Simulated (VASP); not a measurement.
# PbO (P6_3/mmc) in VASP: G0W0 quasiparticle levels with PBE

Aim: the G0W0 quasiparticle levels of PbO with PBE.

All numbers are computed with VASP 6.6.1; they aren't measurements. Logs are shortened: lines on timing, memory, paths and dates and some standing lists are left out, and cuts for length are marked.

**1. The cell of the first run**

It takes space group P6_3/mmc (No. 194, hexagonal). Conventional cell: a = 4.260 Å, b = 4.260 Å, c = 5.277 Å, α = 90.00°, β = 90.00°, γ = 120.00°. Pb (site symmetry -6m2) has 5 O at 2.46 to 2.64 Å within 3.2 Å. Within 3.2 Å of O (site symmetry -6m2) lie 5 Pb at 2.46 to 2.64 Å.

**2. G0W0 quasiparticle levels, PBE**

Contents of POSCAR:

```
PbO
1.0
    4.2603255219      0.0000000000      0.0000000000
   -2.1301627609      3.6895501303      0.0000000000
    0.0000000000      0.0000000000      5.2767566776
Pb O
2 2
Direct
    0.3333333333      0.6666666667      0.2500000000
    0.6666666667      0.3333333333      0.7500000000
    0.6666666667      0.3333333333      0.2500000000
    0.3333333333      0.6666666667      0.7500000000
```

Contents of INCAR.step1:

```
ALGO     = Normal         # electronic algorithm
EDIFF    = 1E-8           # SCF threshold, eV
ENCUT    = 500            # plane-wave cutoff, eV
GGA      = PE             # functional
ISMEAR   = 0              # smearing method
LASPH    = T              # aspherical terms in the spheres
LCHARG   = F              # write CHGCAR
LREAL    = F              # projectors in reciprocal space
LWAVE    = T              # write WAVECAR
NELM     = 60             # most SCF steps
PREC     = Accurate       # precision mode
SIGMA    = 0.01           # smearing width, eV
```

Contents of INCAR.step2:

```
ALGO     = Exact          # electronic algorithm
EDIFF    = 1E-8           # SCF threshold, eV
ENCUT    = 500            # plane-wave cutoff, eV
GGA      = PE             # functional
ISMEAR   = 0              # smearing method
ISTART   = 1            
LASPH    = T              # aspherical terms in the spheres
LCHARG   = F              # write CHGCAR
LOPTICS  = T              # frequency-dependent dielectric function
LREAL    = F              # projectors in reciprocal space
LWAVE    = T              # write WAVECAR
NBANDS   = 239            # bands
NELM     = 1              # most SCF steps
PREC     = Accurate       # precision mode
SIGMA    = 0.01           # smearing width, eV
```

Contents of INCAR.step3:

```
ALGO     = EVGW0          # electronic algorithm
EDIFF    = 1E-8           # SCF threshold, eV
ENCUT    = 500            # plane-wave cutoff, eV
ENCUTGW  = 60.0           # cutoff of the response function
GGA      = PE             # functional
ISMEAR   = 0              # smearing method
ISTART   = 1            
LASPH    = T              # aspherical terms in the spheres
LCHARG   = F              # write CHGCAR
LREAL    = F              # projectors in reciprocal space
LWAVE    = F              # write WAVECAR
NBANDS   = 239            # bands
NBANDSGW = 30           
NELMGW   = 1            
NOMEGA   = 48             # frequency points
PREC     = Accurate       # precision mode
PRECFOCK = Fast         
SIGMA    = 0.01           # smearing width, eV
```

Contents of KPOINTS:

```
k-points
0
Gamma
  6 6 2
```

Potentials or basis: VASP PAW PBE potentials, release 64 (Pb_d_GW, O_GW).

The run is started by

```sh
$ cat potpaw_PBE.64/Pb_d_GW/POTCAR potpaw_PBE.64/O_GW/POTCAR > POTCAR
$ cp INCAR.step1 INCAR
$ mpirun -np 1 vasp_std > vasp.out
$ cp INCAR.step2 INCAR
$ mpirun -np 1 vasp_std > vasp.out
$ cp INCAR.step3 INCAR
$ mpirun -np 1 vasp_std > vasp.out
```

OUTCAR:

```text
EDIFF = 1E-8
   ENCUT = 500
   ENCUTGW = 60.0
   GGA = PE
   ISMEAR = 0
   ISTART = 1
   LASPH = T
   LREAL = F
   NELMGW = 1
   PREC = Accurate
   PRECFOCK = Fast

 ion  position               nearest neighbor table
   1  0.333  0.667  0.250-   3 2.46   3 2.46   3 2.46
   2  0.667  0.333  0.750-   4 2.46   4 2.46   4 2.46
   3  0.667  0.333  0.250-   1 2.46   1 2.46   1 2.46
   4  0.333  0.667  0.750-   2 2.46   2 2.46   2 2.46

  LATTYP: Found a hexagonal cell.
 ALAT       =     4.2603255219
 C/A-ratio  =     1.2385806320

  Lattice vectors:

 A1 = (   4.2603255219,   0.0000000000,   0.0000000000)
 A2 = (  -2.1301627609,   3.6895501303,   0.0000000000)
 A3 = (   0.0000000000,   0.0000000000,   5.2767566776)

Analysis of symmetry for initial positions (statically):
=====================================================================
 Subroutine PRICEL returns:
 Original cell was already a primitive cell.

 Routine SETGRP: Setting up the symmetry group for a
 hexagonal supercell.

 Subroutine GETGRP returns: Found 24 space group operations
 (whereof 12 operations were pure point group operations)
 out of a pool of 24 trial point group operations.

The static configuration has the point symmetry D_3d.
 The point group associated with its full space group is D_6h.

Analysis of symmetry for dynamics (positions and initial velocities):
=====================================================================
 Subroutine PRICEL returns:
 Original cell was already a primitive cell.

 Routine SETGRP: Setting up the symmetry group for a
 hexagonal supercell.

 Subroutine GETGRP returns: Found 24 space group operations
 (whereof 12 operations were pure point group operations)
 out of a pool of 24 trial point group operations.

The dynamic configuration has the point symmetry D_3d.
 The point group associated with its full space group is D_6h.

 Subroutine INISYM returns: Found 24 space group operations
 (whereof 12 operations are pure point group operations),
 and found     1 'primitive' translations

----------------------------------------------------------------------------------------

                                     Primitive cell

  volume of cell :      82.9437

  direct lattice vectors                    reciprocal lattice vectors
     4.260325522  0.000000000  0.000000000     0.234723848  0.135517877  0.000000000
    -2.130162761  3.689550130  0.000000000     0.000000000  0.271035754  0.000000000
     0.000000000  0.000000000  5.276756678     0.000000000  0.000000000  0.189510349

  length of vectors
     4.260325522  4.260325522  5.276756678     0.271035754  0.271035754  0.189510349

  position of ions in fractional coordinates (direct lattice)
     0.333333333  0.666666667  0.250000000
     0.666666667  0.333333333  0.750000000
     0.666666667  0.333333333  0.250000000
     0.333333333  0.666666667  0.750000000

  ion indices of the primitive-cell ions
   primitive index   ion index
                 1           1
                 2           2
                 3           3
                 4           4

----------------------------------------------------------------------------------------

 KPOINTS: k-points

Automatic generation of k-mesh.
 Grid dimensions read from file:
 generate k-points for:    6    6    2

 Generating k-lattice:

  Cartesian coordinates                     Fractional coordinates (reciprocal lattice)
     0.039120641  0.022586313  0.000000000     0.166666667  0.000000000  0.000000000
     0.000000000  0.045172626  0.000000000     0.000000000  0.166666667  0.000000000
     0.000000000  0.000000000  0.094755175     0.000000000  0.000000000  0.500000000

  Length of vectors
     0.045172626  0.045172626  0.094755175

  Shift w.r.t. Gamma in fractional coordinates (k-lattice)
     0.000000000  0.000000000  0.000000000

 Subroutine IBZKPT returns following result:
 ===========================================

 Found     14 irreducible k-points:

 Following reciprocal coordinates:
            Coordinates               Weight
  0.000000  0.000000  0.000000      1.000000
  0.166667 -0.000000  0.000000      6.000000
  0.333333 -0.000000  0.000000      6.000000
  0.500000 -0.000000  0.000000      3.000000
  0.166667  0.166667  0.000000      6.000000
  0.333333  0.166667  0.000000     12.000000
  0.333333  0.333333  0.000000      2.000000
  0.000000  0.000000  0.500000      1.000000
  0.166667 -0.000000  0.500000      6.000000
  0.333333 -0.000000  0.500000      6.000000
  0.500000 -0.000000  0.500000      3.000000
  0.166667  0.166667  0.500000      6.000000
  0.333333  0.166667  0.500000     12.000000
  0.333333  0.333333  0.500000      2.000000
   k-points           NKPTS =     14   k-points in BZ     NKDIM =     72   number of bands    NBANDS=    239
   number of dos      NEDOS =    301   number of ions     NIONS =      4
   total plane-waves  NPLWV =  40960
   dimension x,y,z NGX =    32 NGY =   32 NGZ =   40
   dimension x,y,z NGXF=    64 NGYF=   64 NGZF=   80
   ions per type =               2   2
   NGX,Y,Z   is equivalent  to a cutoff of  12.49, 12.49, 12.60 a.u.
   NGXF,Y,Z  is equivalent  to a cutoff of  24.97, 24.97, 25.20 a.u.
 SYSTEM =  unknown system
   PREC   = accura    normal or accurate (medium, high low for compatibility)
   ISTART =      1    job   : 0-new  1-cont  2-samecut
   ICHARG =      0    charge: 1-file 2-atom 10-const
   ISPIN  =      1    spin polarized calculation?
   LNONCOLLINEAR =      F non collinear calculations
   LSORBIT =      F    spin-orbit coupling
   LASPH  =      T    aspherical Exc in radial PAW
   ENCUT  =  500.0 eV  36.75 Ry    6.06 a.u.   7.77  7.77  9.62*2*pi/ulx,y,z
   NELM   =     60;   NELMIN=  2; NELMDL=  0     # of ELM steps
   EDIFF  = 0.1E-07   stopping-criterion for ELM
   LREAL  =      F    real-space projection
   EDIFFG = 0.1E-06   stopping-criterion for IOM
   NSW    =      0    number of steps for IOM
   IBRION =     -1    ionic relax: 0-MD 1-quasi-New 2-CG
   NFREE  =      0    steps in history (QN), initial steepest desc. (CG)
   ISIF   =      0    stress and relaxation
   ISYM   =      3    0-nonsym 1-usesym 2-fastsym
   POTIM  = 0.5000    time-step for ionic-motion
   TEBEG  =    0.0;   TEEND  =   0.0 temperature during run
   PSTRESS=    0.0 pullay stress
   NELECT =      44.0000    total number of electrons
   NUPDOWN=      -1.0000    fix difference up-down
   EMIN   =  10.00;   EMAX   =-10.00  energy-range for DOS
   EFERMI =   0.00;   METHOD = LEGACY
   ISMEAR =     0;   SIGMA  =   0.01  broadening in eV -4-tet -1-fermi 0-gaus
   EFERMI_NEDOS =   21; number of points for ismear=-14 and -15
   IALGO  =     38    algorithm
   IMIX   =      4    mixing-type and parameters
     AMIX     =   0.40;   BMIX     =  1.00
     AMIX_MAG =   1.60;   BMIX_MAG =  1.00
  volume/ion in A,a.u.               =      20.74       139.93
  Fermi-wavevector in a.u.,A,eV,Ry     =   1.325250  2.504360 23.895760  1.756289
  Thomas-Fermi vector in A             =   2.454725
   LORBIT       =      0    0 simple, 1 ext, 2 COOP (PROOUT), +10 PAW based schemes
   GGA     = PE    functional components
   LHFCALC =     T    Hartree Fock is set to
   PRECFOCK=fast      Normal, Fast or Accurate (Low or Medium for compatibility)
   ENCUT4O =  -1.0   cutoff for four orbital integrals eV
   NKREDX  =     1    reduce k-point grid by
   NKREDY  =     1    reduce k-point grid by
   NKREDZ  =     1    reduce k-point grid by
   AEXX    =    1.0000 exact exchange contribution
   HFSCREEN=    0.0000 screening length (either q_TF or 0.3 A-1)
   HFSCREENC=   0.0000 screening length for correlation (either q_TF or 0.3 A-1)
   ENCUTFOCK=  -1.0 apply spherical cutoff to Coloumb kernel
   IVDW    =     0    specifies the selected vdW correction
   LEPSILON=     F    determine dielectric tensor
   LRPA    =     F    only Hartree local field effects (RPA)
   LRPAFORCE           =     F    calculate RPA forces
   ENCUTGW             =  60.0    cutoff for response function in eV
   ENCUTGWSOFT         =  48.0    soft cutoff for Coulomb kernel in GW response function in eV
   ENCUTLF             =  -1.0    cutoff for local field effects
   NELMGW              =     1    number of iterations in solving QP/BSE equation
   NELMHF              =     1    number of iterations in the inner HF iteration
   NKREDLFX            =     1    NKREDLFY  =   1   NKREDLFZ  =   1
 non-spin polarized calculation
 Gauss-broadening in eV      SIGMA  =   0.01
  energy-cutoff  :      500.00
  volume of cell :       82.94
 maximum number of plane-waves:      2149
 NGX is ok and might be reduce to    32
  NGX = 18; NGY = 18; NGZ = 24
   NGX = 15   NGY = 15   NGZ = 19
 maximum number of plane-waves:        97
 NGX is ok and might be reduce to    14

 QP shifts <psi_nk| G(iteration)W_0 |psi_nk>: iteration 1
 for sc-GW calculations column KS-energies equals QP-energies in previous step
 and V_xc(KS)=  KS-energies - (<T + V_ion + V_H > + <T+V_H+V_ion>^1  + <V_x>^1)

 k-point   1 :       0.0000    0.0000    0.0000
  band No.  KS-energies  QP-energies   sigma(KS)   V_xc(KS)     V^pw_x(r,r')   Z            occupation Imag(sigma)

      1    -136.3691    -164.8994     -29.8665       5.4424     -36.1702       0.8080       2.0000       1.0994
      2    -136.3691    -164.8994     -29.8665       5.4424     -36.1702       0.8080       2.0000       1.0994
      3     -15.2671     -19.8760     -21.4901     -15.5943     -28.5622       0.7817       2.0000       2.0527
      4     -15.0666     -17.5111     -21.4347     -18.2416     -29.5532       0.7656       2.0000       2.4996
      5     -13.8107     -22.9361     -20.9236      -9.8420     -25.1793       0.8235       2.0000       0.9682
      6     -13.8107     -22.9361     -20.9236      -9.8420     -25.1793       0.8235       2.0000       0.9682
[... 22 lines left out ...]
     29      10.8072      11.5508     -10.4608     -11.3189      -6.4376       0.8665       0.0000      -0.9807
     30      12.8440      13.0553      -6.9549      -7.1964      -2.8245       0.8752       0.0000      -0.9024

 k-point   2 :       0.1667   -0.0000    0.0000
  band No.  KS-energies  QP-energies   sigma(KS)   V_xc(KS)     V^pw_x(r,r')   Z            occupation Imag(sigma)

      1    -136.3689    -164.8673     -29.8665       5.4436     -36.1702       0.8071       2.0000       1.0994
      2    -136.3689    -164.8673     -29.8665       5.4436     -36.1702       0.8071       2.0000       1.0994
      3     -15.2478     -19.8523     -21.5114     -15.6146     -28.5822       0.7808       2.0000       2.0499
      4     -15.0685     -17.8679     -21.4819     -17.8349     -29.4231       0.7676       2.0000       2.4199
      5     -13.8203     -22.9395     -20.9117      -9.8393     -25.1688       0.8236       2.0000       0.9700
      6     -13.8105     -22.9316     -20.9192      -9.8415     -25.1767       0.8234       2.0000       0.9705
[... 22 lines left out ...]
     29      11.3183      11.5668      -7.2545      -7.5381      -3.2310       0.8761       0.0000      -0.8833
     30      12.5782      12.9035      -7.3535      -7.7273      -3.1632       0.8701       0.0000      -0.9170

 k-point   3 :       0.3333   -0.0000    0.0000
  band No.  KS-energies  QP-energies   sigma(KS)   V_xc(KS)     V^pw_x(r,r')   Z            occupation Imag(sigma)
[... 369 lines left out ...]
     29      12.7905      13.2503      -8.4623      -8.9901      -4.3234       0.8712       0.0000      -0.9427
     30      12.7905      13.2503      -8.4623      -8.9901      -4.3234       0.8712       0.0000      -0.9427

 k-point  14 :       0.3333    0.3333    0.5000
  band No.  KS-energies  QP-energies   sigma(KS)   V_xc(KS)     V^pw_x(r,r')   Z            occupation Imag(sigma)

      1    -136.3688    -164.8620     -29.8666       5.4440     -36.1701       0.8069       2.0000       1.0994
      2    -136.3688    -164.8620     -29.8666       5.4440     -36.1701       0.8069       2.0000       1.0994
      3     -14.9529     -18.9505     -21.7791     -16.6032     -29.1384       0.7723       2.0000       2.1329
      4     -14.9529     -18.9505     -21.7791     -16.6032     -29.1384       0.7723       2.0000       2.1329
      5     -13.8099     -22.9507     -20.9418      -9.8790     -25.2494       0.8263       2.0000       1.0117
      6     -13.8099     -22.9507     -20.9418      -9.8790     -25.2494       0.8263       2.0000       1.0117
[... 22 lines left out ...]
     29      13.4004      13.8897      -8.3786      -8.9407      -4.1989       0.8705       0.0000      -0.9408
     30      13.4004      13.8897      -8.3786      -8.9407      -4.1989       0.8705       0.0000      -0.9408
```

Wall time 66 min (1 thread of Intel Xeon 8259CL, shared host); peak memory 1.6 GiB.

What came out:

- Quasiparticle gap: 1.82 eV
- Least direct quasiparticle gap: 1.82 eV
- Band gap of the starting levels on the mesh: 1.22 eV
- Least direct gap of the starting levels on the mesh: 1.22 eV

Caveat: the k points lie up to 0.60 Å⁻¹ apart; screening cutoff and mesh are small and nothing is extrapolated, so the quasiparticle values aren't converged; spin-orbit coupling is left out, which moves the levels of the heavy elements.

Follow-up:

The output of the VASP run above holds a warning:

```
Automatic setting of frequency mesh for GW failed. Frequency mesh
properly not suitable for determining QP energies. Consider
increasing number of kpoints.
```

The frequency grid, with NOMEGA = 48 and OMEGAMAX left to VASP, is too coarse for a Kohn–Sham gap of 1.22 eV. The warning speaks of k-points, but it appears when OMEGAMAX/NOMEGA is more than about half the Kohn–Sham gap, and a denser frequency grid ends it on the same k mesh.

So the calculation was run again with these lines in the INCAR, and nothing else changed:

```
NOMEGA = 96
OMEGAMAX = 30
```

The warning no longer appears. A third run, with NOMEGA = 192, tests whether that is enough.

|  | first run | second run | third run |
| --- | --- | --- | --- |
| quasiparticle gap (eV) | 1.82 | 1.05 | 1.01 |

The coarse grid made the gap 0.77 eV wider than the second run's. Refining further moves it by only 0.04 eV, so about 1.01 eV is the value to keep from these settings. The k mesh, the bands and the response cutoff are unchanged, so this says nothing about their convergence.

All runs used VASP 6.6.1, the later ones in a build with local bug fixes that don't change this comparison. The second took 31 min on one core of an Intel Xeon 6975P-C, on a shared host.
